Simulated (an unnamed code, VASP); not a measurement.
## HfBr in VASP and in the unnamed code

```
Hf Br
1.0
     0.00000    2.79125    2.79125
     2.79125    0.00000    2.79125
     2.79125    2.79125    0.00000
Hf Br
1 1
Cartesian
  0.0000 0.0000 0.0000
  2.7913 2.7913 2.7913
```

Alike in both runs: task relaxation of cell and atoms; functional PBE; k mesh 18 × 18 × 18; occupations gaussian, width 0.1 eV; no spin polarisation.

|  | VASP | unnamed code |
| --- | --- | --- |
| version | VASP 6.6.1 | unnamed code |
| potentials or method | VASP PAW PBE potentials, release 64 (Hf_pv, Br), cutoff 600 eV | scalar-relativistic, plane waves, PAW |
| valence electrons in the cell | 17 | 33 |

```csv
,VASP,unnamed code,unnamed code less VASP
"gap on the k mesh at the Fermi level, each at its own relaxed structure (eV)",none,none,-
relaxed volume (Å³/atom),21.61,21.80,+0.184
relaxed cell length with the largest relative difference (Å),3.939,3.950,+0.0112
```

A gap of «none» marks a metal or a gap that the smearing closes. VASP's potentials hold 17 valence electrons a cell and the unnamed code's 33, so a difference there can come from the potentials and not from the codes.

Neither program's run includes spin-orbit coupling. Noted on VASP's run: too few bands were computed for a metal, which may touch its energy and stress.

Cost of the runs:

|  | VASP | unnamed code |
| --- | --- | --- |
| wall time | not given | 41 s |
| run on | 1 core | 1 thread |
| processor | Intel Xeon 6975P-C (Granite Rapids) | Arm Neoverse V2 |
| launch command | `mpirun -np 1 vasp_std > vasp.out` | `dft run input.yaml --threads 1 --pin off --max-ram 2560MiB --backend cpu --events-out ev --progress --plain --runs-dir out` |

Each time is that of a single run on a host shared with other jobs, which can slow it. The unnamed code's time covers its whole relaxation, of 4 steps. The unnamed code was a development build.

Follow-up:

There is a warning in the output of the VASP run above:

```
Your highest band is occupied at some k-points! Unless you are
performing a calculation for an insulator or semiconductor, without
unoccupied bands, you have included TOO FEW BANDS!! Please increase
the parameter NBANDS in file INCAR to ensure that the highest band
is unoccupied at all k-points. It is always recommended to include
a few unoccupied bands to accelerate the convergence of
molecular-dynamics runs (even for insulators or semiconductors),
since the presence of unoccupied bands improves wavefunction
prediction and helps to suppress 'band-crossings'.
```

With 12 bands the highest one wasn't always empty. A run without an empty band can't tell whether further states should be occupied, and if they should, its results are off.

The run was repeated with this line in the INCAR, all else as before:

```
NBANDS = 18
```

The warning no longer appears.

|  | first run | second run |
| --- | --- | --- |
| energy per atom, σ → 0 (eV) | -5.2018 | -5.2041 |
| relaxed volume per atom (Å³) | 21.61 | 21.59 |
| relaxed length of the first cell vector (Å) | 3.939 | 3.938 |

With the change the energy per atom falls by 0.0023 eV. As far as this setting goes, the second run's values are the better ones. The other settings and the input cell are as before, and weren't tested.

Both runs used VASP 6.6.1, the later one in a build with local bug fixes that don't change this comparison.
